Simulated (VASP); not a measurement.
# Gap, carriers and strain in AsP (Pm-3m), part 2 of 2

Aim: the gap of AsP, the masses at its band edges and their response to strain. The cell is generated by rule, not measured, and may not be a known phase.

VASP 6.6.1, plane waves and PAW; the level of theory is named at each step.

Still holding for the runs below: The k-mesh is coarse for a metal.

So far. Step 3 (Bands on a dense mesh): At -2.4 GPa the cell is away from the equilibrium volume of this level: left free, it would shrink.

The structure was built from a prototype and need not be the compound's stable phase.

### 4. Bands with spin-orbit coupling

This step: PBEsol, spin-orbit coupling; plane waves and PAW (As, P); invented cell (VASP 6.6.1).

Spin-orbit coupling can split and shift the band edges, more so for heavy elements, so the bands are solved again with spinors.

The input, INCAR:

```
SYSTEM = AsP
PREC = Accurate
ENCUT = 400
EDIFF = 1E-06
NELM = 100
ISMEAR = 0
SIGMA = 0.02
LREAL = .FALSE.
ALGO = Normal
GGA = PS
LNONCOLLINEAR = .TRUE.
MAGMOM = 0 0 0 0 0 0
NBANDS = 22
GGA_COMPAT = .FALSE.
LASPH = .TRUE.
LSORBIT = .TRUE.
LORBIT = 11
LWAVE = .FALSE.
LCHARG = .FALSE.
KPAR = 4
ISIF = 2
```

The input, POSCAR:

```
AsP
1.0
    3.2129500000      0.0000000000      0.0000000000
    0.0000000000      3.2129500000      0.0000000000
    0.0000000000      0.0000000000      3.2129500000
As P
1 1
Direct
    0.0000000000      0.0000000000      0.0000000000
    0.5000000000      0.5000000000      0.5000000000
```

The input, KPOINTS:

```
Automatic mesh
0
Gamma
8 8 8
0 0 0
```

The input, KPOINTS_OPT:

```
Line mode
16
Line-mode
Reciprocal
  0.00000000   0.00000000   0.00000000 GAMMA
  0.00000000   0.50000000   0.00000000 X

  0.00000000   0.50000000   0.00000000 X
  0.50000000   0.50000000   0.00000000 M

  0.50000000   0.50000000   0.00000000 M
  0.00000000   0.00000000   0.00000000 GAMMA

  0.00000000   0.00000000   0.00000000 GAMMA
  0.50000000   0.50000000   0.50000000 R

  0.50000000   0.50000000   0.50000000 R
  0.00000000   0.50000000   0.00000000 X

  0.50000000   0.50000000   0.00000000 M
  0.50000000   0.50000000   0.50000000 R
```

The projector-augmented-wave data sets are As and P (PBE family, release 64).

Launch:

```bash
$ mpirun -np 4 vasp_ncl
```

Output:

```text
[... set-up lines as in an earlier step ...]
 entering main loop
       N       E                     dE             d eps       ncg     rms          rms(c)
DAV:   1     0.193108934067E+02    0.19311E+02   -0.35194E+03  1540   0.640E+02
DAV:   2    -0.868600667117E+01   -0.27997E+02   -0.26805E+02  2040   0.120E+02
DAV:   3    -0.988061372737E+01   -0.11946E+01   -0.11696E+01  1916   0.212E+01
[... 5 lines left out ...]
DAV:   9    -0.985763162994E+01    0.12946E-06   -0.33849E-05  1860   0.379E-02    0.534E-02
DAV:  10    -0.985763317674E+01   -0.15468E-05   -0.81082E-06  1792   0.175E-02    0.108E-02
DAV:  11    -0.985763298091E+01    0.19583E-06   -0.99528E-07  1558   0.691E-03
   1 F= -.98576330E+01 E0= -.98574025E+01  d E =-.461009E-03  mag=    -0.0000     0.0000    -0.0000
 Start KPOINTS_OPT (optional k-point list driver)
k-point batch [1-35\96]
       N       E                     dE             ncg
DAV:   1     0.186348352526E+04   -0.54892E+04     1540
DAV:   2     0.812584213771E+03   -0.10509E+04     2126
DAV:   3     0.763586660661E+03   -0.48998E+02     1824
DAV:   4     0.763300023212E+03   -0.28664E+00     1950
DAV:   5     0.763298117556E+03   -0.19057E-02     1838
DAV:   6     0.763298093817E+03   -0.23739E-04     1952
DAV:   7     0.763298093532E+03   -0.28486E-06     1522
[...]
k-point batch [71-96\96]
       N       E                     dE             ncg
DAV:   1     0.482180406169E+04   -0.78257E+04     1144
DAV:   2     0.412408213696E+04   -0.69772E+03     1568
DAV:   3     0.409314759609E+04   -0.30935E+02     1326
DAV:   4     0.409299763072E+04   -0.14997E+00     1422
DAV:   5     0.409299675227E+04   -0.87846E-03     1356
DAV:   6     0.409299674413E+04   -0.81365E-05     1434
DAV:   7     0.409299674405E+04   -0.83363E-07      996
```

Run time: 23 s. Hardware: 4 MPI ranks of AMD EPYC 7R43, shared host; peak memory 0.75 GiB.

From OUTCAR (step 4):

```text
The static configuration has the point symmetry O_h .

 Found     35 irreducible k-points:

   k-points           NKPTS =     35   k-points in BZ     NKDIM =     35   number of bands    NBANDS=     22
[... 3 lines left out ...]
 E-fermi :   7.6914

 k-point     1 :       0.0000    0.0000    0.0000
  band No.  band energies     occupation
    ...
      6       5.3873      1.00000
      7       5.5719      1.00000
      8       5.5719      1.00000
      9       5.5719      1.00000
     10       5.5719      1.00000
     11      11.0312      0.00000
     12      11.0312      0.00000
     13      11.0312      0.00000
     14      11.0312      0.00000
     15      14.1558      0.00000
    ...

 k-point     2 :       0.1250    0.0000    0.0000
  band No.  band energies     occupation
    ...
      6       5.5018      1.00000
      7       5.6906      1.00000
      8       5.6906      1.00000
      9       5.7769      1.00000
     10       5.7769      1.00000
     11      11.2454      0.00000
     12      11.2454      0.00000
     13      12.4669      0.00000
     14      12.4669      0.00000
     15      13.4550      0.00000
    ...

  Total       -0.7472001     -0.7472001     -0.7472001      0.0000000     -0.0000000      0.0000000
  in kB      -36.0940482    -36.0940482    -36.0940482      0.0000000     -0.0000000      0.0000000
  external PRESSURE =     -36.0940482 kB  Pullay stress =       0.0000000 kB

  FREE ENERGIE OF THE ION-ELECTRON SYSTEM (eV)
  ---------------------------------------------------
  free  energy   TOTEN  =        -9.8576329809 eV

  energy  without entropy=       -9.8571719722  energy(sigma->0) =       -9.85740248

 Spin-Orbit-Coupling matrix elements
 Ion:    1  E_soc:     -0.0244447
 Ion:    2  E_soc:     -0.0009957

 total charge
# of ion       s       p       d       tot
------------------------------------------
    1        1.336   1.212   0.069   2.618
    2        1.141   1.186   0.000   2.327
--------------------------------------------------
tot          2.477   2.399   0.069   4.945

 magnetization (x)
# of ion       s       p       d       tot
------------------------------------------
    1        0.000   0.000   0.000   0.000
    2        0.000   0.000   0.000   0.000
--------------------------------------------------
tot          0.000   0.000   0.000   0.000

 magnetization (y)
# of ion       s       p       d       tot
------------------------------------------
    1       -0.000  -0.000   0.000  -0.000
    2        0.000  -0.000   0.000  -0.000
--------------------------------------------------
tot          0.000  -0.000   0.000  -0.000

 magnetization (z)
# of ion       s       p       d       tot
------------------------------------------
    1       -0.000   0.000   0.000  -0.000
    2       -0.000   0.000   0.000   0.000
--------------------------------------------------
tot         -0.000   0.000   0.000  -0.000

[... 8 parts as in an earlier step ...]

[... 5 further parts left out ...]
```

LASPH is on here and off in the session's scalar semilocal runs, so a comparison with those holds both changes.

Numbers from this step:

```yaml
bands: 22
irreducible_k_points: 35
free_energy_toten: -9.858 eV
energy_at_zero_smearing: -9.857 eV
fermi_energy: 7.691 eV
pressure: -3.609 GPa
```

The spin moment in the PAW sphere vanishes on all atoms.

On-site spin-orbit energy by atom:

```tsv
atom	on-site spin-orbit energy (eV)
As1	-0.0244
P2	-0.0010
```

Electronic bands along the path, in eV, zero at the Fermi level; # counts the bands kept:

```tsv
point	#7	#8	#9	#10	#11	#12	#15	#16
Γ	-2.12	-2.12	-2.12	-2.12	3.34	3.34	6.46	6.46
0.53 of the way	-1.30	-1.30	-1.19	-1.19	3.82	3.82	4.30	4.30
X	0.69	0.69	0.77	0.77	0.82	0.82	1.33	1.33
0.53 of the way	-4.19	-4.19	1.34	1.34	1.96	1.96	3.74	3.74
M	-6.87	-6.87	1.94	1.94	2.88	2.88	5.03	5.03
0.47 of the way	-0.70	-0.70	-0.38	-0.38	1.41	1.41	5.71	5.71
Γ	-2.12	-2.12	-2.12	-2.12	3.34	3.34	6.46	6.46
0.47 of the way	-4.27	-4.27	-0.30	-0.30	2.54	2.54	4.00	4.00
R	-3.44	-3.44	-3.40	-3.40	-3.40	-3.40	-3.39	-3.39
0.47 of the way	-4.05	-4.05	-2.13	-2.13	-2.02	-2.02	3.22	3.22
X	0.69	0.69	0.77	0.77	0.82	0.82	1.33	1.33
jump to M	-6.87	-6.87	1.94	1.94	2.88	2.88	5.03	5.03
0.47 of the way	-6.11	-6.11	-0.85	-0.85	-0.55	-0.55	1.08	1.08
R	-3.44	-3.44	-3.40	-3.40	-3.40	-3.40	-3.39	-3.39
```

Of the projections kept (As, P), the largest for each band there; the rest of the weight can lie on other orbitals:

```tsv
point	#7	#8	#9	#10	#11	#12	#15	#16
Γ	P 0.52	P 0.52	P 0.52	P 0.52	As 1.00	As 1.00	As 0.54	As 0.54
X	As 0.62	As 0.62	P 0.94	P 0.94	P 0.94	P 0.94	As 1.00	As 1.00
M	As 0.53	As 0.53	P 1.00	P 1.00	As 1.00	As 1.00	As 0.51	As 0.51
Γ	P 0.52	P 0.52	P 0.52	P 0.52	As 1.00	As 1.00	As 0.54	As 0.54
R	P 0.91	P 0.91	P 0.91	P 0.91	P 0.91	P 0.91	As 1.00	As 1.00
X	As 0.62	As 0.62	P 0.94	P 0.94	P 0.94	P 0.94	As 1.00	As 1.00
```

### 5. Orbitals for bands with HSE06

This step: PBE; plane waves and PAW (As, P); invented cell (VASP 6.6.1).

The hybrid starts from PBE orbitals, which saves many expensive cycles.

The input, INCAR:

```
SYSTEM = AsP
PREC = Accurate
ENCUT = 400
EDIFF = 1E-05
NELM = 100
ISMEAR = 0
SIGMA = 0.02
LREAL = .FALSE.
ALGO = Normal
GGA = PE
NBANDS = 11
LORBIT = 11
LWAVE = .TRUE.
LCHARG = .FALSE.
KPAR = 4
```

POSCAR is that of step 4.

The input, KPOINTS:

```
Automatic mesh
0
Gamma
4 4 4
0 0 0
```

Launch:

```bash
$ mpirun -np 4 vasp_std
```

Output:

```text
[banner, memory and clock lines left out]
running    4 mpi-ranks, on    1 nodes
 distrk:  each k-point on    1 cores,    4 groups
 distr:  one band on    1 cores,    1 groups

 POSCAR found type information on POSCAR AsP
 POSCAR found :  2 types and       2 ions
 LDA part: xc-table for (Slater+PW92), standard interpolation
 POSCAR, INCAR and KPOINTS ok, starting setup
 FFT: planning ... GRIDC
 FFT: planning ... GRID_SOFT
 FFT: planning ... GRID
 WAVECAR not read
 entering main loop
       N       E                     dE             d eps       ncg     rms          rms(c)
DAV:   1     0.139095371969E+02    0.13910E+02   -0.39751E+03   220   0.632E+02
DAV:   2    -0.815516138525E+01   -0.22065E+02   -0.21590E+02   324   0.978E+01
DAV:   3    -0.887286977666E+01   -0.71771E+00   -0.71546E+00   256   0.152E+01
[... 4 lines left out ...]
DAV:   8    -0.885179114211E+01    0.77145E-05   -0.14990E-03   247   0.200E-01    0.522E-02
DAV:   9    -0.885181125007E+01   -0.20108E-04   -0.94845E-05   253   0.624E-02    0.376E-02
DAV:  10    -0.885181243278E+01   -0.11827E-05   -0.65883E-06   158   0.180E-02
   1 F= -.88518124E+01 E0= -.88518124E+01  d E =-.815884E-21
 writing wavefunctions
```

Run time: 2.6 s. Hardware: 4 MPI ranks; peak memory 0.37 GiB; 7.1 s of CPU time.

Parts of OUTCAR (step 5):

```text
   k-points           NKPTS =     10   k-points in BZ     NKDIM =     10   number of bands    NBANDS=     11

   NELECT =      10.0000    total number of electrons

 E-fermi :   8.4048

 k-point     1 :       0.0000    0.0000    0.0000
  band No.  band energies     occupation
      1      -7.6370      2.00000
      2       2.5129      2.00000
      3       5.6243      2.00000
      4       5.6243      2.00000
      5       5.6243      2.00000
      6      11.1846      0.00000
      7      11.1846      0.00000
      8      14.5228      0.00000
      9      14.5228      0.00000
     10      14.5228      0.00000
    ...

  Total        1.0010011      1.0010011      1.0010011     -0.0000000     -0.0000000     -0.0000000
  in kB       48.3540904     48.3540904     48.3540904     -0.0000000     -0.0000000     -0.0000000
  external PRESSURE =      48.3540904 kB  Pullay stress =       0.0000000 kB

  FREE ENERGIE OF THE ION-ELECTRON SYSTEM (eV)
  ---------------------------------------------------
  free  energy   TOTEN  =        -8.8518124328 eV

  energy  without entropy=       -8.8518124328  energy(sigma->0) =       -8.85181243

[... 7 parts as in an earlier step ...]

[... 10 further parts left out ...]
```

This step gave:

| Item | Value |
| --- | --- |
| SCF cycles | 10 |
| bands | 11 |
| irreducible k-points | 10 |
| free energy (TOTEN) | -8.852 eV |
| Fermi energy | 8.405 eV |
| pressure | 4.835 GPa |

The run ends at a pressure of 4.84 GPa.

### 6. Bands with HSE06

This step: HSE06; plane waves and PAW (As, P); invented cell (VASP 6.6.1).

A quarter of screened exact exchange corrects much of the semilocal gap error; its cost forces a coarser mesh.

The input, INCAR:

```
SYSTEM = AsP
PREC = Accurate
ENCUT = 400
EDIFF = 1E-06
NELM = 100
ISMEAR = 0
SIGMA = 0.02
LREAL = .FALSE.
ALGO = Normal
LHFCALC = .TRUE.
AEXX = 0.25
GGA = PE
HFSCREEN = 0.2
LASPH = .TRUE.
NBANDS = 11
PRECFOCK = Fast
LORBIT = 11
LWAVE = .FALSE.
LCHARG = .FALSE.
KPAR = 4
ISIF = 2
```

POSCAR is that of step 5.

KPOINTS is that of step 5.

KPOINTS_OPT: that of step 4 with these lines changed.

```diff
@@ -1,3 +1,3 @@
 Line mode
-16
+8
 Line-mode
```

The run starts from files that an earlier step left in the folder.

Launch:

```bash
$ mpirun -np 4 vasp_std
```

Output:

```text
[banner, memory and clock lines left out]
running    4 mpi-ranks, on    1 nodes
 distrk:  each k-point on    1 cores,    4 groups
 distr:  one band on    1 cores,    1 groups

 POSCAR found type information on POSCAR AsP
 POSCAR found :  2 types and       2 ions
 LDA part: xc-table for (Slater+PW92), standard interpolation
 found WAVECAR, reading the header
 POSCAR, INCAR and KPOINTS ok, starting setup
 FFT: planning ... GRIDC
 FFT: planning ... GRID_SOFT
 FFT: planning ... GRID
 reading WAVECAR
 the WAVECAR file was read successfully
 initial charge from wavefunction
 entering main loop
       N       E                     dE             d eps       ncg     rms          rms(c)
DAV:   1    -0.105850129174E+02   -0.10585E+02   -0.38692E-01   223   0.445E+00    0.149E+00
DAV:   2    -0.105839450317E+02    0.10679E-02   -0.16755E-03   244   0.342E-01    0.943E-01
DAV:   3    -0.105824339692E+02    0.15111E-02   -0.87183E-04   244   0.163E-01    0.521E-01
[... 3 lines left out ...]
DAV:   7    -0.105818423494E+02    0.81307E-05   -0.84866E-06   247   0.160E-02    0.429E-02
DAV:   8    -0.105818406501E+02    0.16993E-05   -0.22727E-06   220   0.835E-03    0.233E-02
DAV:   9    -0.105818405979E+02    0.52222E-07   -0.61380E-07   134   0.447E-03
   1 F= -.10581841E+02 E0= -.10581841E+02  d E =-.105680E-38
 Start KPOINTS_OPT (optional k-point list driver)
k-point batch [1-10\48]
       N       E                     dE             ncg
DAV:   1     0.467106879899E+03   -0.96723E+03      220
DAV:   2     0.213296221926E+03   -0.25381E+03      281
DAV:   3     0.194515119805E+03   -0.18781E+02      250
DAV:   4     0.194302817422E+03   -0.21230E+00      281
DAV:   5     0.194301437075E+03   -0.13803E-02      276
DAV:   6     0.194301429399E+03   -0.76761E-05      275
DAV:   7     0.194301429339E+03   -0.60150E-07      227
[...]
k-point batch [41-48\48]
       N       E                     dE             ncg
DAV:   1     0.659655428421E+03   -0.28726E+04      176
DAV:   2     0.500293075135E+03   -0.15936E+03      223
DAV:   3     0.492192787751E+03   -0.81003E+01      199
DAV:   4     0.492051547256E+03   -0.14124E+00      226
DAV:   5     0.492049258669E+03   -0.22886E-02      237
DAV:   6     0.492049206864E+03   -0.51805E-04      193
DAV:   7     0.492049205910E+03   -0.95398E-06      180
```

Elapsed: 64 s, on 4 MPI ranks; peak memory 0.79 GiB.

Parts of OUTCAR (step 6):

```text
   k-points           NKPTS =     10   k-points in BZ     NKDIM =     64   number of bands    NBANDS=     11

   NELECT =      10.0000    total number of electrons

  exchange ACFDT corr.  =         0.00000000  see jH, gK, PRB 81, 115126

 E-fermi :   8.4266

 k-point     1 :       0.0000    0.0000    0.0000
  band No.  band energies     occupation
      1      -9.6405      2.00000
      2       1.8127      2.00000
      3       5.0780      2.00000
      4       5.0780      2.00000
      5       5.0780      2.00000
      6      11.4970      0.00000
      7      11.4970      0.00000
      8      15.3057      0.00000
      9      15.3057      0.00000
     10      15.3057      0.00000
    ...

  Total        0.2427092      0.2427092      0.2427092      0.0000000     -0.0000000      0.0000000
  in kB       11.7242464     11.7242464     11.7242464      0.0000000     -0.0000000      0.0000000
  external PRESSURE =      11.7242464 kB  Pullay stress =       0.0000000 kB

 POSITION                                       TOTAL-FORCE (eV/Angst)
 -----------------------------------------------------------------------------------
      0.00000      0.00000      0.00000         0.000000      0.000000      0.000000
      1.60648      1.60648      1.60648         0.000000      0.000000      0.000000
 -----------------------------------------------------------------------------------
    total drift:                                0.000013      0.000002      0.000017

  FREE ENERGIE OF THE ION-ELECTRON SYSTEM (eV)
  ---------------------------------------------------
  free  energy   TOTEN  =       -10.5818405979 eV

  energy  without entropy=      -10.5818405979  energy(sigma->0) =      -10.58184060

[... 7 parts as in an earlier step ...]

[... 9 further parts left out ...]
```

The k-mesh is coarse for exact exchange; in a metal the Fermi energy and the levels can shift by several tenths of an eV on a finer one.

This step gave:

```
SCF cycles          : 9
free energy (TOTEN) : -10.58 eV
Fermi energy        : 8.427 eV
pressure            : 1.172 GPa
```

The electronic bands at the labelled points (eV, zero at the Fermi level; # counts the bands kept, so #1 is VASP's band 2):

```tsv
point	#1	#2	#3	#4	#5	#6	#7	#8
Γ	-6.61	-3.35	-3.35	-3.35	3.07	3.07	6.88	6.88
0.43 of the way	-9.30	-2.79	-2.63	-2.63	3.75	4.57	4.87	4.87
X	-14.09	-0.18	0.18	0.18	0.27	0.66	0.66	6.22
0.57 of the way	-12.98	-5.95	-5.89	0.91	1.62	3.65	3.71	9.21
M	-11.57	-8.59	-8.59	1.55	2.55	5.01	5.01	8.00
0.43 of the way	-10.58	-7.23	-2.29	-0.93	1.34	3.34	5.69	8.41
Γ	-6.61	-3.35	-3.35	-3.35	3.07	3.07	6.88	6.88
0.43 of the way	-9.71	-5.49	-5.49	-0.40	2.89	2.89	3.25	8.96
R	-9.84	-4.60	-4.60	-4.60	-4.59	-4.59	-4.59	18.58
0.43 of the way	-11.92	-5.60	-5.57	-3.36	-3.23	2.03	2.30	11.61
X	-14.09	-0.18	0.18	0.18	0.27	0.66	0.66	6.22
jump to M	-11.57	-8.59	-8.59	1.55	2.55	5.01	5.01	8.01
0.43 of the way	-11.05	-7.85	-7.85	-1.35	-0.95	0.98	0.98	11.78
R	-9.84	-4.60	-4.60	-4.60	-4.59	-4.59	-4.59	18.57
```

Of the projections kept (As, P), the largest for each band there; the rest of the weight can lie on other orbitals:

```tsv
point	#1	#2	#3	#4	#5	#6	#7	#8
Γ	As 0.51	P 0.51	P 0.51	P 0.51	As 1.00	As 1.00	As 0.55	As 0.55
X	P 0.85	P 0.56	P 0.93	P 0.93	As 0.57	As 1.00	As 1.00	-
M	P 0.98	As 0.54	As 0.54	P 1.00	As 1.00	As 0.51	As 0.51	P 0.58
Γ	As 0.51	P 0.51	P 0.51	P 0.51	As 1.00	As 1.00	As 0.55	As 0.55
R	P 1.00	As 1.00	As 1.00	As 1.00	P 0.90	P 0.91	P 0.91	As 0.96
X	P 0.85	P 0.56	P 0.93	P 0.93	As 0.57	As 1.00	As 1.00	-
```

The electronic bands as a text plot (rows in eV, shown from -8.0 to 4.3 only):

```
    4.0 |    *       *   *   ** ** **               ***   *
    3.5 | ****      *       *  ***     **
    3.0 |**        *      **      *    **
    2.5 |     *   *   ******         **            *   **  *
    2.0 |     *      *                     *       *   ** *
    1.5 |      * * *******  *
    0.9 |      * ** *        **                           * *
    0.4 |       ****      **         **  **              * *
   -0.1 |       *            **                  **    *** *
   -0.6 |      *                       **        **          *
   -1.1 |      * *          *                         *     *
   -1.6 |     *                *           ***        ***
   -2.1 |    *              ***    **               **       **
   -2.6 |   *     *            ***       **     *   **       *
   -3.1 |***      *             ***         **     *  *        *
   -3.7 |                       ** **                         *
   -4.2 |                                        **            *
   -4.7 |          *                 **    *  ***   **          *
   -5.2 |                 **   *
   -5.7 |           *                  *******  *  *           *
   -6.2 |                    **                  **
   -6.7 |*                        *                           *
   -7.2 | *          *   *  *   ** **                        *
   -7.7 |                 **                                *
         Γ      X      M          Γ            R        X|M     R
```

### 7. Summary of results

```json
{
 "gap, PBEsol": "none",
 "gap with spin-orbit coupling": "none",
 "gap, HSE06 without spin-orbit coupling": "none"
}
```

In words: At this level the bands overlap or touch. Masses were not obtained, since there is no gap at this level. The strain response was not obtained, since there is no gap at this level.

### Going back: a metal's Fermi level on a coarse k mesh

The levels of the band run in step 6 are counted from its Fermi level, which comes from a 4×4×4 mesh. Exact exchange is costly, so hybrid runs tend to get coarse meshes. But a metal's Fermi level is found by counting states over the zone, and with so few points it can be far off, which shifts every level counted from it.

Below, "first run" is the band run in step 6. The reruns have denser meshes and no path. Each hybrid run starts from fresh semilocal orbitals, whose time isn't counted. Changes from the first run's INCAR to the rerun's:

```diff
-KPAR = 4
+KPAR = 32
```

The rerun's KPOINTS:

```
Automatic mesh
0
Gamma
14 14 14
0 0 0
```

KPAR sets how the ranks divide the work, and VASP may round the number of bands up to suit it. Started by `mpirun -np 32 vasp_std`, the last run ends with:

```text
DAV:   7    -0.105603332399E+02    0.84037E-05   -0.82208E-06  3130   0.158E-02    0.438E-02
DAV:   8    -0.105603315518E+02    0.16881E-05   -0.22329E-06  2679   0.838E-03    0.237E-02
DAV:   9    -0.105603314496E+02    0.10220E-06   -0.58807E-07  1488   0.443E-03
   1 F= -.10560331E+02 E0= -.10560183E+02  d E =-.295940E-03
```

The runs side by side:

| run | k mesh | level of band 6 at Γ less the Fermi level (eV) | wall time |
| --- | --- | --- | --- |
| first run | 4×4×4 | 3.07 | 64 s on 4 ranks |
| the same again | 4×4×4 | 3.07 | 37 s on 4 ranks |
| test | 6×6×6 | 3.74 | 51 s on 4 ranks |
| test | 8×8×8 | 3.76 | 2.6 min on 4 ranks |
| test | 10×10×10 | 3.53 | 4.5 min on 8 ranks |
| test | 12×12×12 | 3.50 | 5.5 min on 16 ranks |
| rerun | 14×14×14 | 3.56 | 6.1 min on 32 ranks |

The last three rows agree within 0.07 eV, so the tabulated values have converged to about that. The first run was on 4 MPI ranks of AMD EPYC 7R43 (Zen 3), shared host. The later ones used another build of VASP 6.6.1, on AMD EPYC (Zen 3 and Zen 4) in virtual machines on shared hosts, so their times compare only roughly.

The level of band 6 at Γ less the Fermi level goes from 3.07 to 3.56 eV. The HSE06 levels above share that zero, so their distance from the Fermi level, and their shift against the semilocal bands, are off by about as much.

[Lines on the potential files, build, host, timing and source positions are cut from VASP's logs without a mark.]

[Logs are printed without paths, hosts, clocks, repeated set-up lines and the standing remarks that a program may print on its own settings, such as how far it seeks lower states.]

[Hosts, paths, dates, database ids (printed as entryN), source tags and the programs' standing remarks are cut or masked in the printed files.]

[In band tables of VASP the shares of atoms and orbitals are scaled to a sum of 1 inside the atoms' spheres.]

[Gaps and slopes under strain along one axis are those of the sampled path and mesh points; where strain splits equal valleys, another of them can be the edge.]
